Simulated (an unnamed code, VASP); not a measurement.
# CdCl2 in two plane-wave programs, part 2 of 2

Aim: how closely do two programs agree when they are given the same cell, functional and k mesh? The cell is taken from a series of VASP runs on this material, whose earlier steps may have relaxed, scaled or displaced it; both programs get it as it stands. Valence electrons are named where the data sets of a main pair hold unlike numbers.

VASP 6.6.1 and the unnamed code.

So far. Step 2 (VASP: band structure, LDA): The run ends at a pressure of -1.85 GPa, with forces up to 0.0036 eV/Å.

### Step 6. The unnamed code: single point, LDA

Level of this step: the unnamed code beside VASP: Kohn-Sham DFT, plane waves, LDA (unnamed code).

With cell and atoms fixed, the geometry can't cause a difference; cores, projectors, grids and the points listed under the comparison can.

The cell is taken from a series of VASP runs on this material, whose earlier steps may have relaxed, scaled or displaced it; both programs get it as it stands.

The input, input.yaml:

```yaml
crystal:
  lattice:
    - [3.857618, 0.0, 0.0]
    - [1.91618, 3.348375, 0.0]
    - [0.644674, 0.471096, 6.165453]
  atoms:
    - { symbol: Cd, position: [0.5, 0.5, 0.0] }
    - { symbol: Cl, position: [0.8119801272, 0.8019492621, 0.2241240807] }
    - { symbol: Cl, position: [0.1880198728, 0.1980507379, 0.7758759193] }
hamiltonian:
  xc: lda
  pseudopotentials: { kind: paw }
kpoints:
  mp_grid: { grid: [8, 8, 6] }
scf:
  occupations: { method: gaussian, width: 0.02 }
  n_extra_bands: 4
output:
  forces: true
  stress: true
  eigenvalues: true
```

On the command line:

```bash
$ dft run input.yaml --threads 2 --pin off --max-ram 4608MiB --backend cpu --events-out ev --progress --plain --runs-dir out
```

Numbers of over 12 decimals in the logs are rounded to 6 here.

Log:

```text
[...]
Crystal: 3 atoms, lattice volume = 79.638 Å³
Basis set: ecut = 420 eV, 1573 PW (Γ)
Bands: 21, of which v1, the nominal top of the filled ones, is band 17 counted from 1 (16 counted from 0)
Symmetry: 2 space group operations
[...]
k-points: 196 of 384
[...]
--- Band table (eV; the first three rows and the last of 196) ---
  k-point 0: bands = [... 13 lower, 2.1866, 2.5913, 2.7272, 2.7936, 6.2436, 8.7862, 11.7056, 11.8005]
  k-point 1: bands = [... 13 lower, 2.1623, 2.3972, 2.7541, 2.7889, 6.4555, 8.7700, 11.7052, 11.7700]
  k-point 2: bands = [... 13 lower, 2.1189, 2.1621, 2.7786, 2.8019, 6.8837, 8.7067, 11.7066, 11.7257]
  k-point 195: bands = [... 13 lower, 1.2507, 1.7519, 2.4624, 2.6841, 7.5664, 9.8579, 11.7564, 12.5808]
[key lines of the parts left out:]
SCF converged after 7 iterations
Free energy (F): -10209.150683 eV
Fermi energy:    4.549250 eV
P = ⅓ Tr σ = -1.9156 GPa (-19.156 kbar)
```

It took 7.5 s on 2 threads of Arm Neoverse V1, shared host; peak memory 0.5 GiB.

The run ends at a pressure of -1.92 GPa, with forces up to 0.056 eV/Å.

### Step 7. VASP: single point, LDA

The same cell, functional (in two slightly different forms), mesh and smearing now go to VASP, with its own data sets.

The input, INCAR:

```
SYSTEM = CdCl2
PREC = Accurate
ENCUT = 400
EDIFF = 1E-08
NELM = 100
ISMEAR = 0
SIGMA = 0.02
LREAL = .FALSE.
ALGO = Normal
GGA = CA
NBANDS = 19
LORBIT = 11
LWAVE = .FALSE.
LCHARG = .FALSE.
KPAR = 4
```

The input, POSCAR:

```
CdCl2
1.0
    3.8576180000      0.0000000000      0.0000000000
    1.9161800000      3.3483750000      0.0000000000
    0.6446740000      0.4710960000      6.1654530000
Cd Cl
1 2
Direct
    0.5000000000      0.5000000000      0.0000000000
    0.8119801272      0.8019492621      0.2241240807
    0.1880198728      0.1980507379      0.7758759193
```

The input, KPOINTS:

```
Automatic mesh
0
Gamma
8 8 6
0 0 0
```

The input, KPOINTS_OPT:

```
points round the band edges
26
Reciprocal
  0.2500000000   0.4166666700   0.1666666700 1
  0.0000000000   0.0000000000   0.0000000000 1
  0.2450883282   0.4142269138   0.1658458456 1
  0.2549116718   0.4191064262   0.1674874944 1
  0.2500000000   0.4124033865   0.1660668519 1
  0.2500000000   0.4209299535   0.1672664881 1
  0.2500000000   0.4166666700   0.1588165714 1
  0.2500000000   0.4166666700   0.1745167686 1
  0.2315812308   0.4075175844   0.1635885784 1
  0.2684187692   0.4258157556   0.1697447616 1
  0.2500000000   0.4006793570   0.1644173523 1
  0.2500000000   0.4326539830   0.1689159877 1
  0.2500000000   0.4166666700   0.1372288004 1
  0.2500000000   0.4166666700   0.1961045396 1
 -0.0049116718  -0.0024397562  -0.0008208244 1
  0.0049116718   0.0024397562   0.0008208244 1
  0.0000000000  -0.0042632835  -0.0005998181 1
  0.0000000000   0.0042632835   0.0005998181 1
  0.0000000000   0.0000000000  -0.0078500986 1
  0.0000000000   0.0000000000   0.0078500986 1
 -0.0184187692  -0.0091490856  -0.0030780916 1
  0.0184187692   0.0091490856   0.0030780916 1
  0.0000000000  -0.0159873130  -0.0022493177 1
  0.0000000000   0.0159873130   0.0022493177 1
  0.0000000000   0.0000000000  -0.0294378696 1
  0.0000000000   0.0000000000   0.0294378696 1
```

The projector-augmented-wave data sets are Cd and Cl (LDA family, release 64).

On the command line:

```bash
$ mpirun -np 4 vasp_std
```

Log:

```text
[... set-up lines as in an earlier step ...]
 entering main loop
       N       E                     dE             d eps       ncg     rms          rms(c)
DAV:   1     0.156389155263E+03    0.15639E+03   -0.10981E+04  7480   0.997E+02
DAV:   2    -0.333927108324E+00   -0.15672E+03   -0.15218E+03  9053   0.267E+02
DAV:   3    -0.969149620756E+01   -0.93576E+01   -0.93285E+01  8694   0.670E+01
DAV:   4    -0.978969649260E+01   -0.98200E-01   -0.98168E-01  9644   0.719E+00
[...]
DAV:  13    -0.919373824401E+01    0.92859E-09   -0.14324E-06  9457   0.156E-02    0.216E-03
DAV:  14    -0.919373839326E+01   -0.14925E-06   -0.18725E-07  7982   0.293E-03    0.124E-03
DAV:  15    -0.919373838501E+01    0.82473E-08   -0.13028E-08  7467   0.136E-03
   1 F= -.91937384E+01 E0= -.91937384E+01  d E =-.230416E-29
 Start KPOINTS_OPT (optional k-point list driver)
k-point batch [1-26\26]
       N       E                     dE             ncg
DAV:   1     0.797030415402E+04   -0.79885E+04     1004
DAV:   2     0.384102217004E+04   -0.41293E+04     1243
DAV:   3     0.359898398544E+04   -0.24204E+03     1164
DAV:   4     0.359660045589E+04   -0.23835E+01     1195
[...]
DAV:   8     0.359656242184E+04   -0.57946E-06     1211
DAV:   9     0.359656242182E+04   -0.16982E-07     1094
DAV:  10     0.359656242182E+04   -0.17690E-08      689
```

OUTCAR, selected parts (step 7):

```text
  Total       -1.0991003     -1.1332242     -0.5462436      0.0257563     -0.0008083      0.0005154
  in kB      -22.1120810    -22.7985960    -10.9895180      0.5181750     -0.0162607      0.0103699
  external PRESSURE =     -18.6333984 kB  Pullay stress =       0.0000000 kB

 POSITION                                       TOTAL-FORCE (eV/Angst)
 -----------------------------------------------------------------------------------
      2.88690      1.67419      0.00000        -0.000000      0.000000      0.000000
      4.81348      2.79081      1.38183        -0.002143      0.002319     -0.001769
      1.60500      1.02866      4.78363         0.002143     -0.002319      0.001769
 -----------------------------------------------------------------------------------
    total drift:                                0.000000      0.000000      0.000000

  FREE ENERGIE OF THE ION-ELECTRON SYSTEM (eV)
  ---------------------------------------------------
  free  energy   TOTEN  =        -9.1937383850 eV

  energy  without entropy=       -9.1937383850  energy(sigma->0) =       -9.19373839

[... 1 part as in an earlier step ...]

[... 2 further parts left out ...]
[key lines of the parts left out:]
E-fermi :  -0.8627
```

The gap is read at the computed k points alone, so it is an upper bound if they miss the band edges.

### Step 8. Side by side

What differs besides the data sets and the points named for the pairs above, as far as they apply: the data sets hold 34 valence electrons in the unnamed code (on its default PAW (the set named soft_2) files) and 26 in VASP. Total energies have different zeros and are not compared.

Compared:

| quantity | unnamed code | VASP | difference |
| --- | --- | --- | --- |
| pressure (GPa) | -1.92 | -1.86 | -0.05 |
| gap as sampled (VASP's with further points off the mesh) (eV) | 3.389 | 3.397 | -0.008 |

The largest component of a force difference here is 54 meV/Å. The unnamed code's pressure holds a Pulay correction of 0.01 GPa; VASP's holds none.

### Step 9. Further runs

Further runs change the set-up of one program: the unnamed code's method, potentials or start, or VASP's data sets, cutoff or form of LDA. The table gives the unnamed code less VASP for each quantity, since a change that brings one quantity closer may part another.

| run | r.m.s. force difference (meV/Å) | pressure (GPa) | gap as sampled (VASP's with further points off the mesh) (eV) |
| --- | --- | --- | --- |
| as above | 26 | -0.052 | -0.0082 |
| cores kept as stored | 24 | -0.031 | -0.0055 |
| unnamed code's larger PAW set (cutoff 900 eV) | 25 | -0.045 | -0.0079 |
| norm-conserving potentials (cutoff 1388 eV) | 23 | -0.011 | -0.0082 |

Wall times of the further runs, in the table's order: the unnamed code 7.7 s, the unnamed code 38 s and the unnamed code 44 s, on 2 threads of Arm Neoverse V1, shared host.

### Step 10. VASP: band structure, LDA, spin-orbit coupling

The same path points are solved in both programs, so levels can be compared one by one.

The input, INCAR:

```
SYSTEM = CdCl2
PREC = Accurate
ENCUT = 400
EDIFF = 1E-06
NELM = 100
ISMEAR = 0
SIGMA = 0.02
LREAL = .FALSE.
ALGO = Normal
GGA = CA
LNONCOLLINEAR = .TRUE.
MAGMOM = 0 0 0 0 0 0 0 0 0
NBANDS = 38
GGA_COMPAT = .FALSE.
LASPH = .TRUE.
LSORBIT = .TRUE.
LORBIT = 11
LWAVE = .FALSE.
LCHARG = .FALSE.
KPAR = 4
ISIF = 2
```

POSCAR is that of step 7.

KPOINTS is that of step 7.

The input, KPOINTS_OPT:

```
Line mode
16
Line-mode
Reciprocal
  0.00000000   0.00000000   0.50000000 X
  0.00000000   0.00000000   0.00000000 GAMMA

  0.00000000   0.00000000   0.00000000 GAMMA
  0.50000000   0.00000000   0.00000000 Y

  0.50000000   0.00000000   0.50000000 L
  0.00000000   0.00000000   0.00000000 GAMMA

  0.00000000   0.00000000   0.00000000 GAMMA
  0.00000000   0.50000000   0.00000000 Z

  0.00000000   0.50000000   0.50000000 N
  0.00000000   0.00000000   0.00000000 GAMMA

  0.00000000   0.00000000   0.00000000 GAMMA
  0.50000000   0.50000000   0.00000000 M

  0.50000000   0.50000000   0.50000000 R
  0.00000000   0.00000000   0.00000000 GAMMA
```

On the command line:

```bash
$ mpirun -np 4 vasp_ncl
```

Log:

```text
[... set-up lines as in an earlier step ...]
 entering main loop
       N       E                     dE             d eps       ncg     rms          rms(c)
DAV:   1     0.168057899495E+03    0.16806E+03   -0.10648E+04 14904   0.100E+03
DAV:   2     0.227289834325E+01   -0.16579E+03   -0.15957E+03 17710   0.277E+02
DAV:   3    -0.967141685631E+01   -0.11944E+02   -0.11880E+02 17674   0.755E+01
DAV:   4    -0.981822056864E+01   -0.14680E+00   -0.14665E+00 18288   0.874E+00
[...]
DAV:  11    -0.922422982122E+01    0.40428E-04   -0.46360E-04 17044   0.265E-01    0.510E-02
DAV:  12    -0.922423604389E+01   -0.62227E-05   -0.25202E-05 17576   0.408E-02    0.101E-02
DAV:  13    -0.922423701714E+01   -0.97326E-06   -0.57239E-06 17192   0.265E-02
   1 F= -.92242370E+01 E0= -.92242370E+01  d E =-.792779E-11  mag=     0.0000     0.0000    -0.0000
 Start KPOINTS_OPT (optional k-point list driver)
k-point batch [1-112\112]
       N       E                     dE             ncg
DAV:   1     0.349060713047E+04   -0.28537E+05     8560
DAV:   2    -0.154158221462E+05   -0.18906E+05    10344
DAV:   3    -0.167351555891E+05   -0.13193E+04     9854
[... 3 lines left out ...]
DAV:   7    -0.167517922372E+05   -0.24465E-03    10252
DAV:   8    -0.167517922447E+05   -0.74526E-05     8566
DAV:   9    -0.167517922453E+05   -0.64015E-06     6010
```

Parts of OUTCAR (step 10):

```text
  Total       -1.1134255     -1.1475292     -0.5590743      0.0257360     -0.0008646      0.0004305
  in kB      -22.4002808    -23.0863890    -11.2476498      0.5177656     -0.0173943      0.0086603
  external PRESSURE =     -18.9114399 kB  Pullay stress =       0.0000000 kB

 POSITION                                       TOTAL-FORCE (eV/Angst)
 -----------------------------------------------------------------------------------
      2.88690      1.67419      0.00000         0.000000      0.000000      0.000000
      4.81348      2.79081      1.38183        -0.002168      0.002297     -0.003611
      1.60500      1.02866      4.78363         0.002168     -0.002297      0.003611
 -----------------------------------------------------------------------------------
    total drift:                                0.000000      0.000000      0.000000

  FREE ENERGIE OF THE ION-ELECTRON SYSTEM (eV)
  ---------------------------------------------------
  free  energy   TOTEN  =        -9.2242370171 eV
[... 20 lines left out ...]

 magnetization (z)
# of ion       s       p       d       tot
------------------------------------------
    1        0.000   0.000   0.000   0.000
    2        0.000  -0.000   0.000   0.000
    3        0.000  -0.000   0.000   0.000
--------------------------------------------------
tot          0.000  -0.000   0.000   0.000

[... 1 part as in an earlier step ...]

[... 2 further parts left out ...]
[key lines of the parts left out:]
E-fermi :  -0.9336
```

The run ends at a pressure of -1.89 GPa, with forces up to 0.0048 eV/Å.

### Step 11. The unnamed code: band structure, LDA, spin-orbit coupling

The same cell, functional (in two slightly different forms), mesh and smearing now go to the unnamed code, which takes its cutoff from its data sets.

The cell is taken from a series of VASP runs on this material, whose earlier steps may have relaxed, scaled or displaced it; both programs get it as it stands.

input.yaml, the sections that differ from step 6:

```yaml
hamiltonian:
  xc: lda
  pseudopotentials: { kind: paw_fr }
magnetization:
  noncollinear: true
  spin_orbit: true
kpoints:
  mp_grid: { grid: [8, 8, 6] }
  band_path:
    path:
      - [0.0, 0.0, 0.5]
      - [0.0, 0.0, 0.4]
      - [0.0, 0.0, 0.26667]
      - [0.0, 0.0, 0.13333]
      - [0.0, 0.0, 0.0]
      - [0.1, 0.0, 0.0]
      - [0.2, 0.0, 0.0]
      - [0.33333, 0.0, 0.0]
      - [0.46667, 0.0, 0.0]
      - [0.43333, 0.0, 0.43333]
      - [0.3, 0.0, 0.3]
      - [0.16667, 0.0, 0.16667]
      - [0.06667, 0.0, 0.06667]
      - [0.0, 0.03333, 0.0]
      - [0.0, 0.16667, 0.0]
      - [0.0, 0.3, 0.0]
      - [0.0, 0.43333, 0.0]
      - [0.0, 0.46667, 0.46667]
      - [0.0, 0.36667, 0.36667]
      - [0.0, 0.23333, 0.23333]
      - [0.0, 0.1, 0.1]
      - [0.0, 0.0, 0.0]
      - [0.13333, 0.13333, 0.0]
      - [0.26667, 0.26667, 0.0]
      - [0.36667, 0.36667, 0.0]
      - [0.5, 0.5, 0.0]
      - [0.4, 0.4, 0.4]
      - [0.26667, 0.26667, 0.26667]
      - [0.13333, 0.13333, 0.13333]
      - [0.0, 0.0, 0.0]
    npoints: 1
scf:
  occupations: { method: gaussian, width: 0.02 }
  n_extra_bands: 14
# crystal, output: as in step 6
```

On the command line:

```bash
$ dft run input.yaml --threads 2 --pin off --max-ram 4608MiB --backend cpu --events-out ev --progress --plain --runs-dir out
```

Log:

```text
[...]
non-collinear run that drives no moment, with spin-orbit: no starting moment large enough to seed its density (crystal.atoms[].spin), no starting occupations that ask for one, no magnetisation constraint and no magnetic field, so the semilocal B_xc is pinned to zero
Crystal: 3 atoms, lattice volume = 79.638 Å³
Basis set: ecut = 420 eV, 1573 PW (Γ)
[...]
k-point 0: bands = [... 30 lower, 2.7247, 2.7247, 2.8023, 2.8023, 6.2453, 6.2453, 8.7735, 8.7735, ... 10 higher]
  k-point 1: bands = [... 30 lower, 2.7482, 2.7482, 2.8011, 2.8011, 6.4571, 6.4571, 8.7576, 8.7576, ... 10 higher]
  k-point 2: bands = [... 30 lower, 2.7701, 2.7701, 2.8167, 2.8167, 6.8854, 6.8854, 8.6949, 8.6949, ... 10 higher]
  k-point 195: bands = [... 30 lower, 2.4621, 2.4621, 2.6896, 2.6896, 7.5684, 7.5684, 9.8482, 9.8482, ... 10 higher]
[key lines of the parts left out:]
SCF converged after 8 iterations
Magnetization: |M| = 0.0000 μB,  M = (+0.0000, +0.0000, +0.0000) μB
Free energy (F): -10211.766830 eV
Fermi energy:    4.551561 eV
P = ⅓ Tr σ = -1.9385 GPa (-19.385 kbar)
```

The job ended after 75 s (2 threads; peak memory 1.2 GiB).

### Step 12. Side by side

What differs besides the data sets and the points named for the pairs above, as far as they apply: spin-orbit coupling enters by fully relativistic files in the unnamed code and inside the spheres in VASP; the data sets hold 34 valence electrons in the unnamed code (on its fully relativistic PAW (standard-fr) files) and 26 in VASP. Total energies have different zeros and are not compared.

Both answers:

| quantity | unnamed code | VASP | difference |
| --- | --- | --- | --- |
| pressure (GPa) | -1.94 | -1.89 | -0.05 |
| gap over the path points (eV) | 3.390 | 3.408 | -0.018 |

Levels at points of the path, from each program's valence-band top (eV; 8 filled, then empty):

| k (reciprocal lattice) | unnamed code | VASP |
| --- | --- | --- |
| 0.000 0.000 0.500 | -0.77 -0.77 -0.66 -0.66 -0.09 -0.09 -0.02 -0.02 4.26 4.26 5.78 5.78 8.70 8.70 | -0.76 -0.76 -0.65 -0.65 -0.09 -0.09 -0.02 -0.02 4.28 4.28 5.80 5.80 8.77 8.77 |
| 0.000 0.000 0.400 | -0.76 -0.76 -0.66 -0.66 -0.09 -0.09 -0.03 -0.03 4.17 4.17 5.81 5.81 8.70 8.70 | -0.75 -0.75 -0.65 -0.65 -0.08 -0.08 -0.03 -0.03 4.19 4.19 5.82 5.82 8.78 8.78 |
| 0.000 0.000 0.267 | -0.66 -0.66 -0.65 -0.65 -0.09 -0.09 -0.05 -0.05 3.86 3.86 5.87 5.87 8.71 8.71 | -0.65 -0.65 -0.64 -0.64 -0.09 -0.09 -0.05 -0.05 3.88 3.88 5.89 5.89 8.79 8.79 |
| 0.000 0.000 0.133 | -0.64 -0.64 -0.38 -0.38 -0.11 -0.11 -0.05 -0.05 3.53 3.53 5.91 5.91 8.73 8.73 | -0.63 -0.63 -0.37 -0.37 -0.11 -0.11 -0.05 -0.05 3.55 3.55 5.93 5.93 8.81 8.81 |
| 0.000 0.000 0.000 | -0.63 -0.63 -0.25 -0.25 -0.13 -0.13 -0.05 -0.05 3.39 3.39 5.92 5.92 8.74 8.74 | -0.62 -0.62 -0.24 -0.24 -0.13 -0.13 -0.05 -0.05 3.41 3.41 5.94 5.94 8.81 8.81 |
| 0.100 0.000 0.000 | -0.78 -0.78 -0.35 -0.35 -0.21 -0.21 -0.07 -0.07 3.75 3.75 6.27 6.27 8.25 8.25 | -0.77 -0.77 -0.35 -0.35 -0.21 -0.21 -0.07 -0.07 3.77 3.77 6.30 6.30 8.30 8.30 |
| 0.200 0.000 0.000 | -1.03 -1.03 -0.83 -0.83 -0.22 -0.22 -0.07 -0.07 4.47 4.47 6.88 6.88 7.78 7.78 | -1.03 -1.03 -0.82 -0.82 -0.21 -0.21 -0.06 -0.06 4.49 4.49 6.91 6.91 7.82 7.82 |
| 0.333 0.000 0.000 | -1.45 -1.45 -1.34 -1.34 -0.24 -0.24 -0.06 -0.06 4.94 4.94 6.87 6.87 8.78 8.78 | -1.45 -1.45 -1.34 -1.34 -0.24 -0.24 -0.06 -0.06 4.97 4.97 6.90 6.90 8.82 8.82 |
| 0.467 0.000 0.000 | -1.66 -1.66 -1.47 -1.47 -0.30 -0.30 -0.06 -0.06 4.83 4.83 6.95 6.95 8.99 8.99 | -1.65 -1.65 -1.47 -1.47 -0.30 -0.30 -0.06 -0.06 4.85 4.85 6.99 6.99 9.04 9.04 |
| 0.433 0.000 0.433 | -1.58 -1.58 -1.12 -1.12 -0.18 -0.18 -0.07 -0.07 4.64 4.64 6.61 6.61 9.21 9.21 | -1.58 -1.58 -1.11 -1.11 -0.17 -0.17 -0.06 -0.06 4.67 4.67 6.65 6.65 9.28 9.28 |

The largest component of a force difference here is 56 meV/Å. Among the levels compared at these points, filled levels agree within 12 meV and empty ones within 76 meV. The unnamed code's pressure holds a Pulay correction of 0.01 GPa; VASP's holds none.

### Step 13. Other set-ups

Further runs change the set-up of one program: the unnamed code's method, potentials or start, or VASP's data sets, cutoff or form of LDA. The table gives the unnamed code less VASP for each quantity, since a change that brings one quantity closer may part another.

| run | r.m.s. force difference (meV/Å) | pressure (GPa) | gap over the path points (eV) |
| --- | --- | --- | --- |
| as above | 26 | -0.047 | -0.018 |
| cores kept as stored | 25 | -0.026 | -0.015 |

The further unnamed-code run took 76 s on 2 threads of Arm Neoverse V1, shared host.

### Step 14. Outcome

```json
{
  "r.m.s. force difference (band structure, LDA)": "26 meV/Å",
  "r.m.s. force difference (single point, LDA)": "26 meV/Å",
  "r.m.s. force difference (band structure, LDA, spin-orbit coupling)": "26 meV/Å"
}
```

**Reading.** The r.m.s. force difference is 26 meV/Å (band structure, LDA, spin-orbit coupling), beyond the 12 meV/Å picked in this series as the mark of a large difference. The data sets hold unlike numbers of valence electrons (34 in the unnamed code and 26 in VASP), so part of the differences may come from the potentials. Band structure, LDA, cores kept as stored: the difference in pressure goes from -0.063 to -0.042 GPa. Single point, LDA, cores kept as stored: the difference in pressure goes from -0.052 to -0.031 GPa; the difference in gap as sampled (VASP's with further points off the mesh) goes from -0.0082 to -0.0055 eV. Single point, LDA, norm-conserving potentials (cutoff 1388 eV): the difference in pressure goes from -0.052 to -0.011 GPa. Band structure, LDA, spin-orbit coupling, cores kept as stored: the difference in pressure goes from -0.047 to -0.026 GPa. 8 further pairs of this series are not shown here. How closely two codes agree says nothing of how well the functional describes the real material.

### Rerun: two gaps read on unlike k points

Besides its 8×8×6 mesh, VASP's effective-mass run in step 7 was given 26 more k points in KPOINTS_OPT, and its gap of 3.397 eV was read over all of them. It found its valence top at (0.25, 0.417, 0.196), off the mesh. The unnamed code's gap is read on the mesh alone, so a comparison of the two mixes the programs' difference with one of sampling.

Below, "first run" is VASP's effective-mass run in step 7. The rerun leaves KPOINTS_OPT out, so that both programs see the same points.

Started by `mpirun -np 4 vasp_std`, the last run ends with:

```text
DAV:  13    -0.919373824361E+01    0.92996E-09   -0.14324E-06  9457   0.156E-02    0.216E-03
DAV:  14    -0.919373839285E+01   -0.14924E-06   -0.18725E-07  7982   0.293E-03    0.124E-03
DAV:  15    -0.919373838461E+01    0.82414E-08   -0.13028E-08  7467   0.136E-03
   1 F= -.91937384E+01 E0= -.91937384E+01  d E =-.230416E-29
```

The runs side by side:

| run | k mesh | extra k points | gap (eV) |
| --- | --- | --- | --- |
| first run | 8×8×6 | 26 | 3.397 |
| the same again | 8×8×6 | 26 | 3.397 |
| rerun | 8×8×6 | 0 | 3.405 |

The first run was on 4 MPI ranks of Intel Xeon 6975P-C (Granite Rapids), shared host. The later ones used another build of VASP 6.6.1, on AMD EPYC (Zen 3) in virtual machines on shared hosts.

On the mesh alone VASP's gap is 3.405 eV. The first run's 3.397 eV is the better estimate of the gap itself, since it saw more of the zone, but only the rerun's can be set beside the unnamed code's (differences are the unnamed code less VASP):

| gap (eV) | unnamed code | VASP, first | VASP, rerun | difference, first | difference, rerun |
| --- | --- | --- | --- | --- | --- |
| LDA effective-mass run (step 7), the unnamed code on PAW | 3.389 | 3.397 | 3.405 | -0.008 | -0.016 |

For this pair, the last column replaces the difference in the gap given above, and any verdict drawn from it. Differences of the unnamed code's other runs from the same VASP gap shift by the same amount.

[Lines on the potential files, build, host, timing and source positions are cut from VASP's logs without a mark.]

[Logs are printed without paths, hosts, clocks, repeated set-up lines and the standing remarks that a program may print on its own settings, such as how far it seeks lower states.]

[Hosts, paths, dates, database ids (printed as entryN), source tags and the programs' standing remarks are cut or masked in the printed files.]

[VASP runs that did not converge can be left out without a line of their own.]
